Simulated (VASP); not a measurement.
# Te3MoPt (Cmmm) in VASP: further runs

Te3MoPt is run at these levels: PBE; tasks: single point, relaxation of cell and atoms.

Program: VASP 6.6.1. These are calculated values, not measurements. Logs are shortened: lines on timing, memory, paths and dates and some standing lists are left out, and cuts for length are marked.

## 1. The cell of the first run

Symmetry: Cmmm, No. 65, orthorhombic system. Conventional cell: a = 7.093 Å, b = 7.189 Å, c = 4.759 Å, α = 90.00°, β = 90.00°, γ = 90.00°. Te (site symmetry 2/m) has 2 Pt at 2.52 Å within 3.3 Å. Within 3.1 Å of Te (site symmetry mmm) lie 2 Pt at 2.38 Å. Mo (site symmetry mmm) has 12 Te at 3.47 to 3.59 Å and 8 Pt at 4.27 to 4.31 Å and 2 Mo at 4.76 Å within 4.8 Å. Within 3.1 Å of Pt (site symmetry mmm) lie 6 Te at 2.38 to 2.52 Å.

The cell was generated, and may not be a known phase.

## 2. Single point, PBE

INCAR reads:

```
SYSTEM = Te3MoPt
PREC = Accurate
ENCUT = 520
EDIFF = 1E-6
ISMEAR = 0
SIGMA = 0.1
LREAL = .FALSE.
LASPH = .TRUE.
NELM = 100
ALGO = Normal
ISIF = 2
LWAVE = .FALSE.
LCHARG = .TRUE.
GGA = PE
LELF = .TRUE.
LVHAR = .TRUE.
NBANDS = 29
```

KPOINTS reads:

```
regular mesh
0
G
  4 4 4
  0 0 0
```

POSCAR reads:

```
Te3MoPt
1.0
    3.5465479900     -3.5947068100      0.0000000000
    3.5465479900      3.5947068100      0.0000000000
    0.0000000000      0.0000000000      4.7585434200
Te Mo Pt
3 1 1
Direct
    0.5000000000      0.0000000000      0.0000000000
    0.0000000000      0.5000000000      0.0000000000
    0.5000000000      0.5000000000      0.5000000000
    0.0000000000      0.0000000000      0.5000000000
    0.5000000000      0.5000000000      0.0000000000
```

Potentials or basis: VASP PAW PBE potentials, release 64 (Te, Mo_sv, Pt).

Run with:

```console
cat potpaw_PBE.64/Te/POTCAR potpaw_PBE.64/Mo_sv/POTCAR potpaw_PBE.64/Pt/POTCAR > POTCAR
mpirun -np 1 vasp_std > vasp.out
```

OUTCAR:

```text
SYSTEM = Te3MoPt
   PREC = Accurate
   ENCUT = 520
   EDIFF = 1E-6
   ISMEAR = 0
   LREAL = .FALSE.
   LASPH = .TRUE.
   NELM = 100
   ISIF = 2
   GGA = PE

 ion  position               nearest neighbor table
   1  0.500  0.000  0.000-   5 2.52   5 2.52   3 3.47   3 3.47   4 3.47   3 3.47   4 3.47   3 3.47
                             4 3.47   4 3.47   2 3.55   2 3.55   2 3.59   2 3.59
   2  0.000  0.500  0.000-   5 2.52   5 2.52   3 3.47   3 3.47   4 3.47   4 3.47   4 3.47   3 3.47
                             4 3.47   3 3.47   1 3.55   1 3.55   1 3.59   1 3.59
   3  0.500  0.500  0.500-   5 2.38   5 2.38   1 3.47   1 3.47   2 3.47   2 3.47   1 3.47   1 3.47
                             2 3.47   2 3.47   4 3.55   4 3.55
   4  0.000  0.000  0.500-   1 3.47   2 3.47   1 3.47   2 3.47   2 3.47   2 3.47   1 3.47   1 3.47
                             3 3.55   3 3.55
   5  0.500  0.500  0.000-   3 2.38   3 2.38   1 2.52   2 2.52   1 2.52   2 2.52

  LATTYP: Found a base centered orthorhombic cell.
 ALAT       =     7.0930959800
 B/A-ratio  =     1.0135790690
 C/A-ratio  =     0.6708697349

  Lattice vectors:

 A1 = (   3.5465479900,  -3.5947068100,   0.0000000000)
 A2 = (   3.5465479900,   3.5947068100,   0.0000000000)
 A3 = (   0.0000000000,   0.0000000000,   4.7585434200)

Analysis of symmetry for initial positions (statically):
=====================================================================
 Subroutine PRICEL returns:
 Original cell was already a primitive cell.

 Routine SETGRP: Setting up the symmetry group for a
 base centered orthorhombic supercell.

 Subroutine GETGRP returns: Found  8 space group operations
 (whereof  8 operations were pure point group operations)
 out of a pool of  8 trial point group operations.

The static configuration has the point symmetry D_2h.

Analysis of symmetry for dynamics (positions and initial velocities):
=====================================================================
 Subroutine PRICEL returns:
 Original cell was already a primitive cell.

 Routine SETGRP: Setting up the symmetry group for a
 base centered orthorhombic supercell.

 Subroutine GETGRP returns: Found  8 space group operations
 (whereof  8 operations were pure point group operations)
 out of a pool of  8 trial point group operations.

The dynamic configuration has the point symmetry D_2h.

 Subroutine INISYM returns: Found  8 space group operations
 (whereof  8 operations are pure point group operations),
 and found     1 'primitive' translations

----------------------------------------------------------------------------------------

                                     Primitive cell

  volume of cell :     121.3314

  direct lattice vectors                    reciprocal lattice vectors
     3.546547990 -3.594706810  0.000000000     0.140982161 -0.139093402  0.000000000
     3.546547990  3.594706810  0.000000000     0.140982161  0.139093402  0.000000000
     0.000000000  0.000000000  4.758543420     0.000000000  0.000000000  0.210148340

  length of vectors
     5.049744518  5.049744518  4.758543420     0.198047833  0.198047833  0.210148340

  position of ions in fractional coordinates (direct lattice)
     0.500000000  1.000000000  0.000000000
     1.000000000  0.500000000  0.000000000
     0.500000000  0.500000000  0.500000000
     0.000000000  0.000000000  0.500000000
     0.500000000  0.500000000  0.000000000

  ion indices of the primitive-cell ions
   primitive index   ion index
                 1           1
                 2           2
                 3           3
                 4           4
                 5           5

----------------------------------------------------------------------------------------

 KPOINTS: regular mesh

Automatic generation of k-mesh.
 Grid dimensions read from file:
 generate k-points for:    4    4    4

 Generating k-lattice:

  Cartesian coordinates                     Fractional coordinates (reciprocal lattice)
     0.035245540 -0.034773351  0.000000000     0.250000000 -0.000000000  0.000000000
     0.035245540  0.034773351  0.000000000    -0.000000000  0.250000000  0.000000000
     0.000000000  0.000000000  0.052537085     0.000000000  0.000000000  0.250000000

  Length of vectors
     0.049511958  0.049511958  0.052537085

  Shift w.r.t. Gamma in fractional coordinates (k-lattice)
     0.000000000  0.000000000  0.000000000

 Subroutine IBZKPT returns following result:
 ===========================================

 Found     21 irreducible k-points:

 Following reciprocal coordinates:
            Coordinates               Weight
  0.000000  0.000000  0.000000      1.000000
  0.250000  0.000000  0.000000      4.000000
  0.500000  0.000000  0.000000      2.000000
  0.250000  0.250000  0.000000      2.000000
  0.500000  0.250000  0.000000      4.000000
 -0.250000  0.250000  0.000000      2.000000
[... 13 lines left out ...]
 -0.250000  0.250000  0.500000      2.000000
  0.500000  0.500000  0.500000      1.000000
   k-points           NKPTS =     21   k-points in BZ     NKDIM =     21   number of bands    NBANDS=     29
   number of dos      NEDOS =    301   number of ions     NIONS =      5
   total plane-waves  NPLWV =  57600
   dimension x,y,z NGX =    40 NGY =   40 NGZ =   36
   dimension x,y,z NGXF=    80 NGYF=   80 NGZF=   72
   ions per type =               3   1   1
   NGX,Y,Z   is equivalent  to a cutoff of  13.17, 13.17, 12.58 a.u.
   NGXF,Y,Z  is equivalent  to a cutoff of  26.34, 26.34, 25.15 a.u.
 SYSTEM =  Te3MoPt
   PREC   = accura    normal or accurate (medium, high low for compatibility)
   ISTART =      0    job   : 0-new  1-cont  2-samecut
   ICHARG =      2    charge: 1-file 2-atom 10-const
   ISPIN  =      1    spin polarized calculation?
   LNONCOLLINEAR =      F non collinear calculations
   LSORBIT =      F    spin-orbit coupling
   LASPH  =      T    aspherical Exc in radial PAW
   ENCUT  =  520.0 eV  38.22 Ry    6.18 a.u.   9.39  9.39  8.85*2*pi/ulx,y,z
   NELM   =    100;   NELMIN=  2; NELMDL= -5     # of ELM steps
   EDIFF  = 0.1E-05   stopping-criterion for ELM
   LREAL  =      F    real-space projection
   EDIFFG = 0.1E-04   stopping-criterion for IOM
   NSW    =      0    number of steps for IOM
   IBRION =     -1    ionic relax: 0-MD 1-quasi-New 2-CG
   NFREE  =      0    steps in history (QN), initial steepest desc. (CG)
   ISIF   =      2    stress and relaxation
   ISYM   =      2    0-nonsym 1-usesym 2-fastsym
   POTIM  = 0.5000    time-step for ionic-motion
   TEBEG  =    0.0;   TEEND  =   0.0 temperature during run
   PSTRESS=    0.0 pullay stress
   NELECT =      42.0000    total number of electrons
   NUPDOWN=      -1.0000    fix difference up-down
   EMIN   =  10.00;   EMAX   =-10.00  energy-range for DOS
   EFERMI =   0.00;   METHOD = LEGACY
   ISMEAR =     0;   SIGMA  =   0.10  broadening in eV -4-tet -1-fermi 0-gaus
   EFERMI_NEDOS =   21; number of points for ismear=-14 and -15
   IALGO  =     38    algorithm
   IMIX   =      4    mixing-type and parameters
     AMIX     =   0.40;   BMIX     =  1.00
     AMIX_MAG =   1.60;   BMIX_MAG =  1.00
  volume/ion in A,a.u.               =      24.27       163.76
  Fermi-wavevector in a.u.,A,eV,Ry     =   1.149477  2.172196 17.977331  1.321297
  Thomas-Fermi vector in A             =   2.286146
   LORBIT       =      0    0 simple, 1 ext, 2 COOP (PROOUT), +10 PAW based schemes
   GGA     = PE    functional components
   LHFCALC =     F    Hartree Fock is set to
   AEXX    =    0.0000 exact exchange contribution
   IVDW    =     0    specifies the selected vdW correction
   LEPSILON=     F    determine dielectric tensor
   LRPA    =     F    only Hartree local field effects (RPA)
 non-spin polarized calculation
 Gauss-broadening in eV      SIGMA  =   0.10
  energy-cutoff  :      520.00
  volume of cell :      121.33
 maximum number of plane-waves:      3306
 NGX is ok and might be reduce to    40
   NGX = 19   NGY = 19   NGZ = 17

 number of electron      42.0000007 magnetization

 Free energy of the ion-electron system (eV)
  ---------------------------------------------------
  ext. energy  EPLUGINS =         0.00000000
  ---------------------------------------------------
  free energy    TOTEN  =       -19.84420360 eV

  energy without entropy =      -19.81940587  energy(sigma->0) =      -19.83180474

 E-fermi :   8.6418     XC(G=0): -10.6635

 val. band max:        8.6310886403   @ k =   0.5000   0.5000   0.5000
 cond. band min:       8.7230181298   @ k =   0.5000   0.5000   0.5000
 fundamental gap:      0.0919294896
 Fermi energy:         8.6418188485

 k-point     1 :       0.0000    0.0000    0.0000
  band No.  band energies     occupation
      1     -52.4387      2.00000
      2     -26.5058      2.00000
      3     -26.4781      2.00000
      4     -26.4699      2.00000
      5      -5.6230      2.00000
      6      -3.0838      2.00000
[... 21 lines left out ...]
     28      12.2478      0.00000
     29      14.6278      0.00000

 k-point     2 :       0.2500    0.0000    0.0000
  band No.  band energies     occupation
      1     -52.4387      2.00000
      2     -26.5057      2.00000
      3     -26.4783      2.00000
      4     -26.4700      2.00000
      5      -5.3806      2.00000
      6      -3.1251      2.00000
[... 21 lines left out ...]
     28      13.7474      0.00000
     29      14.3202      0.00000

 k-point     3 :       0.5000    0.0000    0.0000
  band No.  band energies     occupation
      1     -52.4387      2.00000
      2     -26.5057      2.00000
      3     -26.4784      2.00000
      4     -26.4702      2.00000
      5      -5.0657      2.00000
      6      -3.3020      2.00000
[... 542 lines left out ...]
      5      -4.0541      2.00000
      6      -3.3022      2.00000
[... 21 lines left out ...]
     28      14.2515      0.00000
     29      14.7154      0.00000

 k-point    21 :       0.5000    0.5000    0.5000
  band No.  band energies     occupation
      1     -52.4387      2.00000
      2     -26.5072      2.00000
      3     -26.4786      2.00000
      4     -26.4704      2.00000
      5      -3.1774      2.00000
      6      -3.0198      2.00000
[... 21 lines left out ...]
     28      13.9855      0.00000
     29      14.5077      0.00000

------------------------ aborting loop because EDIFF is reached ----------------------------------------

  FORCE on cell =-STRESS in cart. coord.  units (eV):
  Direction    XX          YY          ZZ          XY          YZ          ZX
  --------------------------------------------------------------------------------------
  -------------------------------------------------------------------------------------
  Total        8.3728471      8.2470355     18.9313006      0.0000000      0.0000000      0.0000000
  in kB      110.5631483    108.9018108    249.9871500      0.0000000      0.0000000      0.0000000
  external PRESSURE =     156.4840364 kB  Pullay stress =       0.0000000 kB

 VOLUME and BASIS-vectors are now :
 -----------------------------------------------------------------------------
  energy-cutoff  :      520.00
  volume of cell :      121.33
      direct lattice vectors                 reciprocal lattice vectors
     3.546547990 -3.594706810  0.000000000     0.140982161 -0.139093402  0.000000000
     3.546547990  3.594706810  0.000000000     0.140982161  0.139093402  0.000000000
     0.000000000  0.000000000  4.758543420     0.000000000  0.000000000  0.210148340

 POSITION                                       TOTAL-FORCE (eV/Angst)
 -----------------------------------------------------------------------------------
      1.77327     -1.79735      0.00000        -0.000000     -0.000000      0.000000
      1.77327      1.79735      0.00000         0.000000     -0.000000      0.000000
      3.54655      0.00000      2.37927        -0.000000      0.000000      0.000000
      0.00000      0.00000      2.37927        -0.000000     -0.000000      0.000000
      3.54655      0.00000      0.00000         0.000000      0.000000      0.000000
 -----------------------------------------------------------------------------------
    total drift:                               -0.000000     -0.000000     -0.000000

  FREE ENERGIE OF THE ION-ELECTRON SYSTEM (eV)
  ---------------------------------------------------
  free  energy   TOTEN  =       -19.8442036041 eV

  energy  without entropy=      -19.8194058691  energy(sigma->0) =      -19.83180474
```

Run time: 34 s. Hardware: 1 thread of Intel Xeon 6975P-C (Granite Rapids), shared host; peak memory 0.27 GiB.

What came out:

* Free energy: -19.8442 eV
* Pressure: 15.6 GPa
* Band gap on the k mesh: zero (bands 21 and 22 overlap by 0.74 eV)

Caveat: the stress differs along the axes, from 11 to 25 GPa; spin-orbit coupling is left out, which moves the levels of the heavy elements.

## 3. Relaxation of cell and atoms, PBE

INCAR reads:

```
PREC = Accurate
ENCUT = 600
EDIFF = 1E-6
ISMEAR = 0
SIGMA = 0.1
LREAL = F
LASPH = T
NELM = 60
ALGO = Normal
ISIF = 3
LWAVE = F
LCHARG = F
GGA = PE
IBRION = 2
NSW = 90
EDIFFG = -0.04
```

KPOINTS reads:

```
Automatic mesh
0
Gamma
  4 4 4
```

POSCAR is that of step 2.

Potentials or basis: VASP PAW PBE potentials, release 64 (Te, Mo_sv, Pt).

Run with:

```console
cat potpaw_PBE.64/Te/POTCAR potpaw_PBE.64/Mo_sv/POTCAR potpaw_PBE.64/Pt/POTCAR > POTCAR
mpirun -np 1 vasp_std > vasp.out
```

Run time: 3.6 min. Hardware: 1 thread of Intel Xeon 6975P-C (Granite Rapids), shared host; peak memory 0.32 GiB.

It converged, with:

| Item | Value |
| --- | --- |
| Free energy | -20.7907 eV |
| Relaxed volume | 28.07 Å³/atom |
| Relaxed cell | a = 5.195 Å, b = 5.195 Å, c = 5.201 Å, α = 90.00°, β = 90.00°, γ = 90.69° |
| Space group after relaxing (to 0.1 Å) | Cmmm (No. 65) |
| Energy gained by relaxing | 191.3 meV/atom |
| Ionic steps | 8 |
| Pressure after relaxing | -0.1 GPa |

Stress tensor (GPa, compression positive):
```
-0.05  0.00  0.00
 0.00 -0.13  0.00
 0.00  0.00 -0.20
```

The path:
```csv
step,energy change (eV),largest force (eV/Å),pressure (GPa),volume (Å³)
1,0.0000,0.0000,15.61,121.33
2,-0.1073,0.0000,-8.13,167.29
3,-0.9453,0.0000,-0.69,141.57
4,-0.9460,0.0000,-0.47,141.13
5,-0.9460,0.0000,-0.26,140.71
6,-0.9562,0.0000,0.23,139.68
7,-0.9562,0.0000,0.25,139.65
8,-0.9565,0.0000,-0.13,140.37
```

Final structure:
```yaml
crystal:
  lattice:
    - [3.65139, -3.69587, 0.00000]
    - [3.65139, 3.69587, 0.00000]
    - [0.00000, 0.00000, 5.20076]
  atoms:
    - { symbol: Te, position: [0.50000, 0.00000, 0.00000] }
    - { symbol: Te, position: [0.00000, 0.50000, 0.00000] }
    - { symbol: Te, position: [0.50000, 0.50000, 0.50000] }
    - { symbol: Mo, position: [0.00000, 0.00000, 0.50000] }
    - { symbol: Pt, position: [0.50000, 0.50000, 0.00000] }
```

Levels at points of the mesh, in eV from the Fermi level:
| k point | band 18 | band 19 | band 20 | band 21 | band 22 | band 23 | band 24 | band 25 |
| --- | --- | --- | --- | --- | --- | --- | --- | --- |
| (0.00, 0.00, 0.00) | -1.03 | -0.99 | -0.29 | -0.27 | -0.27 | -0.24 | -0.23 | -0.21 |
| (0.50, 0.00, 0.00) | -1.02 | -1.02 | -0.71 | -0.70 | -0.27 | -0.07 | 0.91 | 1.01 |
| (0.50, 0.50, 0.00) | -1.31 | -1.28 | -0.39 | -0.07 | 0.03 | 1.16 | 1.17 | 1.38 |
| (0.00, 0.00, 0.50) | -1.05 | -0.94 | -0.72 | -0.70 | -0.27 | -0.07 | 0.91 | 1.03 |
| (0.50, 0.00, 0.50) | -1.30 | -1.29 | -0.40 | -0.08 | 0.03 | 1.16 | 1.16 | 1.38 |
| (0.50, 0.50, 0.50) | -0.06 | -0.06 | -0.06 | -0.01 | 0.00 | 0.82 | 0.82 | 0.83 |

Caveat: the volume moved by over 15 % at a fixed basis, so the end points are rough; the highest band isn't always empty, so the run may have too few bands; spin-orbit coupling is left out, which moves the levels of the heavy elements.

The gap in the log of VASP goes by the Fermi energy; the results here count the filled bands.

Refining the calculation:

There is a warning in the output of one of the VASP runs behind these results (Te3MoPt, PBE, 4×4×4 mesh):

```
Your highest band is occupied at some k-points! Unless you are
performing a calculation for an insulator or semiconductor, without
unoccupied bands, you have included TOO FEW BANDS!! Please increase
the parameter NBANDS in file INCAR to ensure that the highest band
is unoccupied at all k-points. It is always recommended to include
a few unoccupied bands to accelerate the convergence of
molecular-dynamics runs (even for insulators or semiconductors),
since the presence of unoccupied bands improves wavefunction
prediction and helps to suppress 'band-crossings'.
```

With 25 bands the highest one wasn't always empty. A run without an empty band can't tell whether further states should be occupied, and if they should, its results are off.

So the calculation was run again with this line in the INCAR, and nothing else changed:

```
NBANDS = 35
```

The warning no longer appears.

|  | first run | second run |
| --- | --- | --- |
| energy per atom, σ → 0 (eV) | -4.1553 | -4.1579 |
| relaxed volume per atom (Å³) | 28.07 | 28.07 |
| relaxed length of the first cell vector (Å) | 5.195 | 5.196 |
| relaxed length of the third cell vector (Å) | 5.201 | 5.199 |

With the change the energy per atom falls by 0.0026 eV. As far as this setting goes, the second run's values are the better ones. But the second run ends far from its input cell, whose plane waves it kept, so it should be relaxed again from there. The other settings and the input cell are as before, and weren't tested.

Both runs used VASP 6.6.1, the later one in a build with local bug fixes that don't change this comparison. The second took 5.7 min on one core of an Intel Xeon 6975P-C, on a shared host.
